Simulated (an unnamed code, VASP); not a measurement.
# HfTe2: VASP beside the unnamed code, part 2 of 2

Wanted: the spread between two codes on one cell, functional and k mesh. The cell is taken from a series of runs on this material, whose earlier steps may have relaxed, scaled, displaced or heated it; both programs get it as it stands.

VASP 6.6.1 and the unnamed code.

So far: Starting point; VASP: zone-centre phonons, PBEsol.

### Step 3. The unnamed code: zone-centre phonons, PBEsol

Level of this step: the unnamed code beside VASP: Kohn-Sham DFT, plane waves, PBEsol (unnamed code).

The unnamed code runs on its PAW soft_1 files.

The same cell, functional, mesh and smearing now go to the unnamed code, which takes its cutoff from its data sets.

The input, input.yaml:

```yaml
crystal:
  lattice:
    - [3.8802843735, 0.0, 0.0]
    - [-1.9401421868, 3.494841835, 0.0]
    - [0.0, 0.0, 30.424]
  atoms:
    - { symbol: Hf, position: [0.0, 0.0, 0.328687878] }
    - { symbol: Te, position: [0.3297798212, 0.6595596424, 0.3860155392] }
    - { symbol: Te, position: [0.6702201788, 0.3404403576, 0.2713602168] }
  periodic: [true, true, false]
kpoints:
  mp_grid: { grid: [12, 12, 1] }
hamiltonian:
  xc: pbesol
  pseudopotentials: { kind: paw, paw: { folder: soft_1 }, xc_functional: pbe }
scf:
  occupations: { method: methfessel_paxton, width: 0.2 }
output:
  eigenvalues: true
phonons:
  method: dfpt
```

Launch:

```sh
> dft run input.yaml --threads 4 --pin off --max-ram 16384MiB --backend cpu --events-out ev --progress --plain --runs-dir out
```

Numbers of over 12 decimals in the logs are rounded to 6 here.

Output:

```text
Warning: crystal.symmetry: narrowed to the stabiliser of the run's FFT grids — unitary ops 4 → 2. A phonons.method: dfpt run fills in the rows of the dynamical matrix that it does not solve by its symmetry operations, which is exact only for operations that map its FFT grids onto themselves: filled in by any other, the frequencies could depend on the order in which like atoms are typed, or, by more than the grids' own error, on where the crystal sits among the grids' points. Excluded: 2 operations. The run can therefore solve more perturbations, solve them on more k-points, or both, and cost more. [rest of the remark cut]
Engine: dft, aarch64-unknown-linux-gnu
Pseudopotentials: kind: paw
Pseudopotential: Hf, paw, valence charge 26, recommended cutoff 420 eV (normal), soft_1/Hf.paw
Pseudopotential: Te, paw, valence charge 16, recommended cutoff 420 eV (normal), soft_1/Te.paw
Functional definition: PBEsol
  exchange = pbesol_x
  correlation = pbesol_c
Crystal: 3 atoms, lattice volume = 412.579 Å³
Basis set: ecut = 420 eV, 8165 PW (Γ), exchange–correlation on 54×54×432 points (8 copies of the dense FFT grid, shifted against one another)
Bands: 35, of which v1, the nominal top of the filled ones, is band 29 counted from 1 (28 counted from 0)
Symmetry: 4 space group operations
k-points: 43 of 144 (irreducible under 2 space group operations, time reversal used)
Non-local potential: Hf, projectors of the file, l = 0: 3, l = 1: 2, l = 2: 2, l = 3: 3
Non-local potential: Te, projectors of the file, l = 0: 2, l = 1: 2, l = 2: 2, l = 3: 1
PAW form: soft (Blöchl's): semilocal exchange-correlation on the pseudo side does not see the compensation charge
PAW frozen core: Hf, regenerated for the run's functional, and the local potential with it (the file was generated under x = pbe(κ = 0.804, μ = 0.219515), c = pbe(β = 0.066725))
PAW frozen core: Te, regenerated for the run's functional, and the local potential with it (the file was generated under x = pbe(κ = 0.804, μ = 0.219515), c = pbe(β = 0.066725))
PAW one-centre angular grid: Hf, 590 points (default); XC on 64 Gauss nodes
PAW one-centre angular grid: Te, 590 points (default); XC on 64 Gauss nodes
Initial density: superposition of atomic densities (neutral atoms: chi_scale 0, normalization atom)
Initial wavefunctions: pseudopotential atomic-orbital guess
Functional: x = pbesol(κ = 0.804, μ = 0.123457), c = pbesol(β = 0.046)
iter 1 solved again at ethr=1.89e-3 eV; its pass at ethr=3.10e-3 eV (dr2=1.10e0 eV) is discarded
SCF iter   1: F=—  HF=-29404.591515 eV  |F-HF|=—  |Δ(HF+E_count)|=         —  Δρ=1.36e-2  dr2=1.10e0  ethr=1.89e-3  ⟨swp⟩=1.4  Hψ=11048  notcnv=0
preconditioner: auto → LDOS  [metal: Δε(μ)=0.078 eV  Ē_g=11.126 eV  σ=0.200 eV  W_gap=0.32  n_scr=60 (ndim 8)  ℏωp=10.0 eV  f_vac=0.752  D(μ)=0.54/eV (n_scr^D=4)  β→1.0]
SCF iter   2: F=—  HF=-29404.557846 eV  |F-HF|=—  |Δ(HF+E_count)|=   3.37e-2  S|Δr|=    0.00e0  Δρ=9.57e-3  dr2=7.04e-1  ethr=1.89e-3  ⟨swp⟩=4.3  Hψ=4237  notcnv=0  defer=18
SCF iter   3: F=—  HF=-29404.314296 eV  |F-HF|=—  |Δ(HF+E_count)|=   2.44e-1  S|Δr|=    0.00e0  Δρ=2.76e-3  dr2=4.40e-2  ethr=1.21e-3  ⟨swp⟩=3.5  Hψ=3705  notcnv=0  defer=24
SCF iter   4: F=—  HF=-29404.290323 eV  |F-HF|=—  |Δ(HF+E_count)|=   2.40e-2  S|Δr|=    0.00e0  Δρ=8.05e-4  dr2=2.79e-3  ethr=7.59e-5  ⟨swp⟩=3.0  Hψ=3515  notcnv=0  defer=24
SCF iter   5: F=—  HF=-29404.289476 eV  |F-HF|=—  |Δ(HF+E_count)|=   8.47e-4  S|Δr|=    0.00e0  Δρ=2.42e-4  dr2=6.74e-4  ethr=4.81e-6  ⟨swp⟩=3.0  Hψ=3352  notcnv=0  defer=24
SCF iter   6: F=—  HF=-29404.289401 eV  |F-HF|=—  |Δ(HF+E_count)|=   7.46e-5  S|Δr|=    0.00e0  Δρ=7.42e-5  dr2=1.28e-5  ethr=1.16e-6  ⟨swp⟩=3.0  Hψ=2338  notcnv=0  defer=24
SCF iter   7: F=—  HF=-29404.289421 eV  |F-HF|=—  |Δ(HF+E_count)|=   1.97e-5  S|Δr|=    0.00e0  Δρ=2.79e-5  dr2=1.28e-6  ethr=2.21e-8  ⟨swp⟩=3.1  Hψ=3377  notcnv=0  defer=24
SCF iter   8: F=—  HF=-29404.289509 eV  |F-HF|=—  |Δ(HF+E_count)|=   8.81e-5  S|Δr|=    0.00e0  Δρ=4.45e-6  dr2=4.95e-8  ethr=2.21e-9  ⟨swp⟩=3.8  Hψ=3505  notcnv=0  defer=24
SCF iter   9: F=—  HF=-29404.289509 eV  |F-HF|=—  |Δ(HF+E_count)|=   1.10e-7  S|Δr|=    0.00e0  Δρ=1.62e-6  dr2=6.26e-9  ethr=8.54e-11  ⟨swp⟩=2.6  Hψ=2927  notcnv=0  defer=24
SCF iter  10: F=—  HF=-29404.289509 eV  |F-HF|=—  |Δ(HF+E_count)|=   1.24e-8  S|Δr|=    0.00e0  Δρ=4.70e-7  dr2=5.87e-10  ethr=1.08e-11  ⟨swp⟩=3.0  Hψ=3020  notcnv=0  defer=24
SCF iter  11: F=-29404.289509 eV  HF=-29404.289509 eV  |F-HF|=1.04e-9  |Δ(HF+E_count)|=   3.50e-9  S|Δr|=    0.00e0  Δρ=5.68e-8  dr2=9.11e-12  ethr=1.00e-12  ⟨swp⟩=20.5  Hψ=13857  notcnv=0
SCF 1 converged in 11 iterations: F = -29404.289509 eV  dr2 = 9.11e-12
  greatest PAW one-centre occupation: 0.998 electrons in one spin orbital (limit 2), on the Hf atom at site 0 (counted from 0), in its partial waves of l = 3
DFPT response loops at Γ: preconditioner auto → none (partly filled bands, converged f_vac=0.759); β = 0.50; Broyden in place of MSR1
SCF converged after 11 iterations
Stability not checked: this state was not tested for a lower state beside it, because cold or Methfessel-Paxton smearing, or corrected tetrahedra, fill the levels in a way that the test cannot read (fill_not_monotonic; see scf.lower_state_search)
Free energy (F): -29404.289509 eV
Harris-Foulkes:  -29404.289509 eV  (|F-HF|=1.04e-9)
Internal energy: -29404.287601 eV  (E = F + TS)
E sigma→0 (E₀):  -29404.289032 eV
Entropy (-TS):   -0.001909 eV (-0.636 meV/atom)
Fermi energy:    -4.812703 eV
--- Per-component energies (eV) ---
  E_band       = -1573.305950
  E_kinetic    = 750.881670
  E_local      = -145493.647795  (includes V_loc(G=0)·N_el)
  E_nonlocal   = 204.857707
  E_hartree    = 72139.351916
  E_xc         = -505.767634
  E_vxc        = -456.055551  (∫ρ·V_xc dr)
  E_paw        = -16765.766973  (= ΣΔE_a)
  E_vpaw       = -858.045963  (= ΣTr[D̂ρ^β])
  E_aug_tail   = 0.000270  (compensation charges beyond the density's cutoff)
  E_ewald      = 60263.802560
  E_core_change = 2.000679  (= ΣΔE_core)
  E_smearing   = -0.001909  (= −TS)
  E_closure    = 0.000000  (closes the sum)
  Σ components = -29404.289509   (vs F -29404.289509, Δ=0.00e0)
--- Band table (eV; the first three rows and the last of 43) ---
  k-point 0: bands = [... 25 lower, -6.7989, -6.1879, -4.6008, -4.3119, -4.0695, -3.7975, -3.7914, -0.9240 (-0.9244°), ... 2 higher]
  k-point 1: bands = [... 25 lower, -6.7731, -5.9961, -5.4146, -4.6854, -4.0293, -3.4127, -3.4082, -1.1689 (-1.1689°), ... 2 higher]
  k-point 2: bands = [... 25 lower, -6.7158, -6.5676, -5.8110, -5.1515, -4.2284, -2.9786, -2.9542, -1.6087 (-1.6087°), ... 2 higher]
  k-point 42: bands = [... 25 lower, -7.6785, -7.2801, -7.2722, -6.5724, -3.4678, -3.1490, -2.1713, -1.6350, ... 2 higher]
  ° read free of the cell's end (the report's vacuum.weakly_bound_levels)
--- Phonons (Γ-DFPT): 9 representative perturbations + reference, on 43 of 144 k-points (Σ response iterations 42) ---
  ASR residual: 2.994e-4 → 0.000e0 eV/Å²; symmetrization residual: 9.513e-6 eV/Å²
  The last average, over the group as it would stand without the narrowing to the FFT grids, took up to 7.704e-5 eV/Å² of the zone centre's force constants
  ASR residual per site (eV/Å²): 2.99e-4 3.29e-5 2.04e-4
  Γ frequencies (cm⁻¹): 0.00 0.00 0.00 92.71 98.23 101.30 101.65 138.57 176.80
  non-analytic LO–TO correction: not included (Born effective charges unavailable; polar crystals: no LO–TO splitting at Γ)
```

Wall time 3.6 min (4 threads of Arm Neoverse V1, shared host); peak memory 2.2 GiB.

### Step 4. Comparison

Known differences besides the potentials themselves: the unnamed code cuts the interaction across the vacuum, VASP repeats the sheet with a dipole correction (LDIPOL); the data sets hold 58 valence electrons in the unnamed code (on its PAW soft_1 files) and 22 in VASP; the cutoff is 420 eV in the unnamed code and 500 eV in VASP; the unnamed code makes its cores anew for this functional, VASP keeps those of its PBE data sets. Total energies have different zeros and are not compared.

Both answers:

```csv
quantity,unnamed code,VASP,difference
frequency 1 of the sorted lists (cm⁻¹),0.0,-17.6,+17.6
```

That frequency is where the two lists differ most. Here are all the zone-centre modes by rising frequency (cm⁻¹; imaginary ones negative). Three are rigid translations and should lie at zero:

```csv
program,modes
unnamed code,"0.0, 0.0, 0.0, 92.7, 98.2, 101.3, 101.7, 138.6, 176.8"
VASP,"-17.6, -0.1, 0.0, 92.1, 97.9, 101.1, 101.6, 138.8, 179.0"
```

Not compared: the zone-centre modes one by one (VASP has an acoustic mode far from zero). Where the cell holds vacuum, a pressure given here is an average over it and none of the material.

### Step 5. Results

- difference in frequency 1 of the sorted lists (zone-centre phonons, PBEsol): 18 cm⁻¹

In words: The difference in frequency 1 of the sorted lists is 18 cm⁻¹ (zone-centre phonons, PBEsol). The data sets hold unlike numbers of valence electrons (58 in the unnamed code and 22 in VASP), so part of the differences may come from the potentials. What causes the difference of the zone-centre phonons, PBEsol pair stays open here. Such differences can come from data sets, numerical settings and the points named under the comparisons, not from the functional's error against experiment.

### Rerun: the dipole correction in a response run

The run discussed here is shown in an earlier part, not in this one.

The input of VASP's phonon run of HfTe2 at PBEsol combines linear response (IBRION = 8) with the dipole correction (LDIPOL). VASP doesn't warn of that, but in this version the combination can spoil the modes that move atoms along the normal. The modes show it: a free slab can be moved in any direction at no cost, so three of them must be zero, yet only two lie within 10 cm⁻¹ of zero.

The rerun leaves the dipole correction out. Changes to INCAR:

```diff
-LDIPOL = .TRUE.
-IDIPOL = 3
-DIPOL = 0.5 0.5 0.329
-LVHAR = .TRUE.
-KPAR = 2
+KPAR = 8
```

KPAR shares the k points among the ranks. Before and after:

| run | LDIPOL |
| --- | --- |
| first run | on |
| rerun | off |
| finite displacements | on |

The modes in cm⁻¹, with imaginary ones negative and each column sorted, so that a row need not be the same vibration throughout:

| no. | first run | rerun | finite displacements | unnamed code, unchanged |
| --- | --- | --- | --- | --- |
| 1 | -17.6 | -0.1 | -0.1 | 0.0 |
| 2 | -0.1 | -0.1 | -0.1 | 0.0 |
| 3 | 0.0 | 0.0 | 0.0 | 0.0 |
| 4 | 92.1 | 92.1 | 92.2 | 92.7 |
| 5 | 97.9 | 97.9 | 97.7 | 98.2 |
| 6 | 101.1 | 101.1 | 101.2 | 101.3 |
| 7 | 101.6 | 101.6 | 101.5 | 101.7 |
| 8 | 138.8 | 138.8 | 138.7 | 138.6 |
| 9 | 179.0 | 176.4 | 176.6 | 176.8 |

Finite displacements (IBRION = 6) are an independent check, and do work with the dipole correction. Row by row, the rerun and that check differ by at most 0.2 cm⁻¹. The first run was on 2 MPI ranks of AMD EPYC 9R45 (Zen 5), shared host. The new runs used another build of VASP 6.6.1, on 8 MPI ranks of AMD EPYC (Zen 4) in a virtual machine, shared host.

Row by row, the first run and the rerun differ most at no. 1 (-17.6 against -0.1 cm⁻¹). Row by row, the rerun and the unnamed code differ by at most 0.6 cm⁻¹. These values supersede the first ones. Other numbers and conclusions above still rest on the first settings, and may be off too.

[Lines on the potential files, build, host, timing and source positions are cut from VASP's logs without a mark.]

[Logs are printed without paths, hosts, clocks, repeated set-up lines and the standing remarks that a program may print on its own settings, such as how far it seeks lower states.]

[Hosts, paths, dates, database ids (printed as entryN), source tags and the programs' standing remarks are cut or masked in the printed files.]

[VASP runs that did not converge can be left out without a line of their own.]
